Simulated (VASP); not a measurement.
# Na2N (P6/mmm) in VASP: further runs

The runs below take Na2N through single point, relaxation of cell and atoms, with PBE.

Program: VASP 6.6.1. These are calculated values, not measurements. Logs are shortened: lines on timing, memory, paths and dates and some standing lists are left out, and cuts for length are marked.

## 1. The cell of the first run

The structure is hexagonal, space group P6/mmm (No. 191). The conventional cell has a = 4.337 Å, b = 4.337 Å, c = 3.341 Å, α = 90.00°, β = 90.00°, γ = 120.00°. Na (site symmetry -6m2) has 3 Na at 2.50 Å and 3 N at 2.50 Å within 3.3 Å. Within 3.3 Å of N (site symmetry 6/mmm) lie 6 Na at 2.50 Å.

## 2. Single point, PBE

File INCAR:

```
SYSTEM = Na2N
PREC     = Accurate       ! precision mode
ENCUT    = 520            ! plane-wave cutoff, eV
EDIFF    = 1E-6           ! SCF threshold, eV
ISMEAR   = 0              ! smearing method
SIGMA    = 0.1            ! smearing width, eV
LREAL    = .False.        ! projectors in reciprocal space
LASPH    = .True.         ! aspherical terms in the spheres
NELM     = 100            ! most SCF steps
ALGO     = Normal         ! electronic algorithm
ISIF     = 2              ! what is computed and relaxed
LWAVE    = .False.        ! write WAVECAR
LCHARG   = .False.        ! write CHGCAR
GGA      = PE             ! functional
NBANDS   = 16             ! bands
```

File KPOINTS:

```
regular mesh
0
Gamma
  6 6 4
  0 0 0
```

File POSCAR:

```
Na2N
1.0
    4.3365674599      0.0000000029      0.0000000000
   -2.1682837325      3.7555775840      0.0000000000
    0.0000000000      0.0000000000      3.3410324966
Na N
2 1
Direct
    0.3333333333      0.6666666667      0.0000000000
    0.6666666667      0.3333333333      0.0000000000
    0.0000000000      0.0000000000      0.0000000000
```

Potentials or basis: VASP PAW PBE potentials, release 64 (Na_pv, N).

Started as:

```sh
cat potpaw_PBE.64/Na_pv/POTCAR potpaw_PBE.64/N/POTCAR > POTCAR
mpirun -np 1 vasp_std > vasp.out
```

OUTCAR:

```text
SYSTEM = Na2N
   PREC = Accurate
   ENCUT = 520
   EDIFF = 1E-6
   ISMEAR = 0
   LREAL = .False.
   LASPH = .True.
   NELM = 100
   ISIF = 2
   GGA = PE

 ion  position               nearest neighbor table
   1  0.333  0.667  0.000-   2 2.50   2 2.50   2 2.50
   2  0.667  0.333  0.000-   1 2.50   1 2.50   1 2.50
   3  0.000  0.000  0.000-

  LATTYP: Found a hexagonal cell.
 ALAT       =     4.3365674599
 C/A-ratio  =     0.7704324970

  Lattice vectors:

 A1 = (   4.3365674599,   0.0000000029,   0.0000000000)
 A2 = (  -2.1682837325,   3.7555775840,   0.0000000000)
 A3 = (   0.0000000000,   0.0000000000,   3.3410324966)

Analysis of symmetry for initial positions (statically):
=====================================================================
 Subroutine PRICEL returns:
 Original cell was already a primitive cell.

 Routine SETGRP: Setting up the symmetry group for a
 hexagonal supercell.

 Subroutine GETGRP returns: Found 24 space group operations
 (whereof 24 operations were pure point group operations)
 out of a pool of 24 trial point group operations.

The static configuration has the point symmetry D_6h.

Analysis of symmetry for dynamics (positions and initial velocities):
=====================================================================
 Subroutine PRICEL returns:
 Original cell was already a primitive cell.

 Routine SETGRP: Setting up the symmetry group for a
 hexagonal supercell.

 Subroutine GETGRP returns: Found 24 space group operations
 (whereof 24 operations were pure point group operations)
 out of a pool of 24 trial point group operations.

The dynamic configuration has the point symmetry D_6h.

 Subroutine INISYM returns: Found 24 space group operations
 (whereof 24 operations are pure point group operations),
 and found     1 'primitive' translations

----------------------------------------------------------------------------------------

                                     Primitive cell

  volume of cell :      54.4131

  direct lattice vectors                    reciprocal lattice vectors
     4.336567460  0.000000003  0.000000000     0.230597128  0.133135314  0.000000000
    -2.168283732  3.755577584  0.000000000    -0.000000000  0.266270627  0.000000000
     0.000000000  0.000000000  3.341032497     0.000000000  0.000000000  0.299308672

  length of vectors
     4.336567460  4.336567460  3.341032497     0.266270627  0.266270627  0.299308672

  position of ions in fractional coordinates (direct lattice)
     0.333333333  0.666666667  0.000000000
     0.666666667  0.333333333  0.000000000
     0.000000000  0.000000000  0.000000000

  ion indices of the primitive-cell ions
   primitive index   ion index
                 1           1
                 2           2
                 3           3

----------------------------------------------------------------------------------------

 KPOINTS: regular mesh

Automatic generation of k-mesh.
 Grid dimensions read from file:
 generate k-points for:    6    6    4

 Generating k-lattice:

  Cartesian coordinates                     Fractional coordinates (reciprocal lattice)
     0.038432855  0.022189219  0.000000000     0.166666667  0.000000000  0.000000000
    -0.000000000  0.044378438  0.000000000     0.000000000  0.166666667  0.000000000
     0.000000000  0.000000000  0.074827168     0.000000000  0.000000000  0.250000000

  Length of vectors
     0.044378438  0.044378438  0.074827168

  Shift w.r.t. Gamma in fractional coordinates (k-lattice)
     0.000000000  0.000000000  0.000000000

 Subroutine IBZKPT returns following result:
 ===========================================

 Found     21 irreducible k-points:

 Following reciprocal coordinates:
            Coordinates               Weight
  0.000000  0.000000  0.000000      1.000000
  0.166667  0.000000  0.000000      6.000000
  0.333333  0.000000  0.000000      6.000000
  0.500000  0.000000  0.000000      3.000000
  0.166667  0.166667  0.000000      6.000000
  0.333333  0.166667  0.000000     12.000000
[... 13 lines left out ...]
  0.333333  0.166667  0.500000     12.000000
  0.333333  0.333333  0.500000      2.000000
   k-points           NKPTS =     21   k-points in BZ     NKDIM =     21   number of bands    NBANDS=     16
   number of dos      NEDOS =    301   number of ions     NIONS =      3
   total plane-waves  NPLWV =  28672
   dimension x,y,z NGX =    32 NGY =   32 NGZ =   28
   dimension x,y,z NGXF=    64 NGYF=   64 NGZF=   56
   ions per type =               2   1
   NGX,Y,Z   is equivalent  to a cutoff of  12.27, 12.27, 13.93 a.u.
   NGXF,Y,Z  is equivalent  to a cutoff of  24.53, 24.53, 27.86 a.u.
 SYSTEM =  Na2N
   PREC   = accura    normal or accurate (medium, high low for compatibility)
   ISTART =      0    job   : 0-new  1-cont  2-samecut
   ICHARG =      2    charge: 1-file 2-atom 10-const
   ISPIN  =      1    spin polarized calculation?
   LNONCOLLINEAR =      F non collinear calculations
   LSORBIT =      F    spin-orbit coupling
   LASPH  =      T    aspherical Exc in radial PAW
   ENCUT  =  520.0 eV  38.22 Ry    6.18 a.u.   8.06  8.06  6.21*2*pi/ulx,y,z
   NELM   =    100;   NELMIN=  2; NELMDL= -5     # of ELM steps
   EDIFF  = 0.1E-05   stopping-criterion for ELM
   LREAL  =      F    real-space projection
   EDIFFG = 0.1E-04   stopping-criterion for IOM
   NSW    =      0    number of steps for IOM
   IBRION =     -1    ionic relax: 0-MD 1-quasi-New 2-CG
   NFREE  =      0    steps in history (QN), initial steepest desc. (CG)
   ISIF   =      2    stress and relaxation
   ISYM   =      2    0-nonsym 1-usesym 2-fastsym
   POTIM  = 0.5000    time-step for ionic-motion
   TEBEG  =    0.0;   TEEND  =   0.0 temperature during run
   PSTRESS=    0.0 pullay stress
   NELECT =      19.0000    total number of electrons
   NUPDOWN=      -1.0000    fix difference up-down
   EMIN   =  10.00;   EMAX   =-10.00  energy-range for DOS
   EFERMI =   0.00;   METHOD = LEGACY
   ISMEAR =     0;   SIGMA  =   0.10  broadening in eV -4-tet -1-fermi 0-gaus
   EFERMI_NEDOS =   21; number of points for ismear=-14 and -15
   IALGO  =     38    algorithm
   IMIX   =      4    mixing-type and parameters
     AMIX     =   0.40;   BMIX     =  1.00
     AMIX_MAG =   1.60;   BMIX_MAG =  1.00
  volume/ion in A,a.u.               =      18.14       122.40
  Fermi-wavevector in a.u.,A,eV,Ry     =   1.152811  2.178497 18.081784  1.328974
  Thomas-Fermi vector in A             =   2.289460
   LORBIT       =      0    0 simple, 1 ext, 2 COOP (PROOUT), +10 PAW based schemes
   GGA     = PE    functional components
   LHFCALC =     F    Hartree Fock is set to
   AEXX    =    0.0000 exact exchange contribution
   IVDW    =     0    specifies the selected vdW correction
   LEPSILON=     F    determine dielectric tensor
   LRPA    =     F    only Hartree local field effects (RPA)
 non-spin polarized calculation
 Gauss-broadening in eV      SIGMA  =   0.10
  energy-cutoff  :      520.00
  volume of cell :       54.41
 maximum number of plane-waves:      1488
   NGX = 17   NGY = 17   NGZ = 13

 number of electron      19.0000011 magnetization

 Free energy of the ion-electron system (eV)
  ---------------------------------------------------
  ext. energy  EPLUGINS =         0.00000000
  ---------------------------------------------------
  free energy    TOTEN  =        -8.28151370 eV

  energy without entropy =       -8.25472923  energy(sigma->0) =       -8.26812147

 E-fermi :   0.5286     XC(G=0):  -8.1623

 val. band max:        0.5283497095   @ k =   0.3333   0.1667   0.2500
 cond. band min:       0.5521122509   @ k =   0.5000   0.0000   0.5000
 fundamental gap:      0.0237625415
 Fermi energy:         0.5285562192

 k-point     1 :       0.0000    0.0000    0.0000
  band No.  band energies     occupation
      1     -23.1936      2.00000
      2     -23.1936      2.00000
      3     -23.0908      2.00000
      4     -22.9760      2.00000
      5     -22.8130      2.00000
      6     -22.8130      2.00000
[... 8 lines left out ...]
     15      12.1821      0.00000
     16      13.4675      0.00000

 k-point     2 :       0.1667    0.0000    0.0000
  band No.  band energies     occupation
      1     -23.2063      2.00000
      2     -23.1791      2.00000
      3     -23.0839      2.00000
      4     -22.9827      2.00000
      5     -22.8332      2.00000
      6     -22.8007      2.00000
[... 8 lines left out ...]
     15      12.2099      0.00000
     16      12.9681      0.00000

 k-point     3 :       0.3333    0.0000    0.0000
  band No.  band energies     occupation
      1     -23.2297      2.00000
      2     -23.1465      2.00000
      3     -23.0663      2.00000
      4     -23.0000      2.00000
      5     -22.8767      2.00000
      6     -22.7780      2.00000
[... 8 lines left out ...]
     15      13.5616      0.00000
     16      13.5636      0.00000

 k-point     4 :       0.5000    0.0000    0.0000
  band No.  band energies     occupation
      1     -23.2406      2.00000
      2     -23.1272      2.00000
      3     -23.0521      2.00000
      4     -23.0140      2.00000
      5     -22.9013      2.00000
      6     -22.7675      2.00000
[... 8 lines left out ...]
     15      13.5046      0.00000
     16      14.3678      0.00000

 k-point     5 :       0.1667    0.1667    0.0000
  band No.  band energies     occupation
      1     -23.2311      2.00000
      2     -23.1454      2.00000
      3     -23.0714      2.00000
      4     -22.9949      2.00000
      5     -22.8718      2.00000
      6     -22.7797      2.00000
[... 8 lines left out ...]
     15      13.0388      0.00000
     16      13.5447      0.00000

 k-point     6 :       0.3333    0.1667    0.0000
  band No.  band energies     occupation
      1     -23.2563      2.00000
      2     -23.0957      2.00000
      3     -23.0522      2.00000
      4     -23.0140      2.00000
      5     -22.9252      2.00000
      6     -22.7592      2.00000
[... 8 lines left out ...]
     15      13.6340      0.00000
     16      13.9936      0.00000
[... 210 lines left out ...]
 k-point    18 :       0.5000    0.0000    0.5000
  band No.  band energies     occupation
      1     -23.2317      2.00000
      2     -23.1183      2.00000
      3     -23.1115      2.00000
      4     -23.0665      2.00000
      5     -22.8963      2.00000
      6     -22.7643      2.00000
[... 8 lines left out ...]
     15       9.6315      0.00000
     16      12.6958      0.00000

 k-point    19 :       0.1667    0.1667    0.5000
  band No.  band energies     occupation
      1     -23.2222      2.00000
      2     -23.1376      2.00000
      3     -23.1345      2.00000
      4     -23.0440      2.00000
      5     -22.8668      2.00000
      6     -22.7762      2.00000
[... 8 lines left out ...]
     15      10.1314      0.00000
     16      11.8963      0.00000

 k-point    20 :       0.3333    0.1667    0.5000
  band No.  band energies     occupation
      1     -23.2467      2.00000
      2     -23.1116      2.00000
      3     -23.0880      2.00000
      4     -23.0664      2.00000
      5     -22.9198      2.00000
      6     -22.7561      2.00000
[... 8 lines left out ...]
     15       9.6509      0.00000
     16      12.0362      0.00000

 k-point    21 :       0.3333    0.3333    0.5000
  band No.  band energies     occupation
      1     -23.2635      2.00000
      2     -23.0889      2.00000
      3     -23.0889      2.00000
      4     -23.0026      2.00000
      5     -23.0026      2.00000
      6     -22.7445      2.00000
[... 8 lines left out ...]
     15       9.5190      0.00000
     16      11.2350      0.00000

------------------------ aborting loop because EDIFF is reached ----------------------------------------

  FORCE on cell =-STRESS in cart. coord.  units (eV):
  Direction    XX          YY          ZZ          XY          YZ          ZX
  --------------------------------------------------------------------------------------
  -------------------------------------------------------------------------------------
  Total        0.0362854      0.0362854     -0.0965027     -0.0000000     -0.0000000      0.0000000
  in kB        1.0684110      1.0684110     -2.8414920     -0.0000000     -0.0000000      0.0000000
  external PRESSURE =      -0.2348900 kB  Pullay stress =       0.0000000 kB

 VOLUME and BASIS-vectors are now :
 -----------------------------------------------------------------------------
  energy-cutoff  :      520.00
  volume of cell :       54.41
      direct lattice vectors                 reciprocal lattice vectors
     4.336567460  0.000000003  0.000000000     0.230597128  0.133135314  0.000000000
    -2.168283732  3.755577584  0.000000000    -0.000000000  0.266270627  0.000000000
     0.000000000  0.000000000  3.341032497     0.000000000  0.000000000  0.299308672

 POSITION                                       TOTAL-FORCE (eV/Angst)
 -----------------------------------------------------------------------------------
     -0.00000      2.50372      0.00000        -0.000000      0.000000      0.000000
      2.16828      1.25186      0.00000         0.000000     -0.000000     -0.000000
      0.00000      0.00000      0.00000        -0.000000      0.000000     -0.000000
 -----------------------------------------------------------------------------------
    total drift:                               -0.000000      0.000000     -0.000000

  FREE ENERGIE OF THE ION-ELECTRON SYSTEM (eV)
  ---------------------------------------------------
  free  energy   TOTEN  =        -8.2815137020 eV

  energy  without entropy=       -8.2547292329  energy(sigma->0) =       -8.26812147
```

It took 6.7 s on 1 thread of AMD EPYC 9R45 (Zen 5), shared host; peak memory 0.13 GiB.

Results:

- Free energy: -8.2815 eV
- Pressure: 0.0 GPa

Caveat: the k points lie up to 0.47 Å⁻¹ apart.

(Part 1 of 2 ends here.)
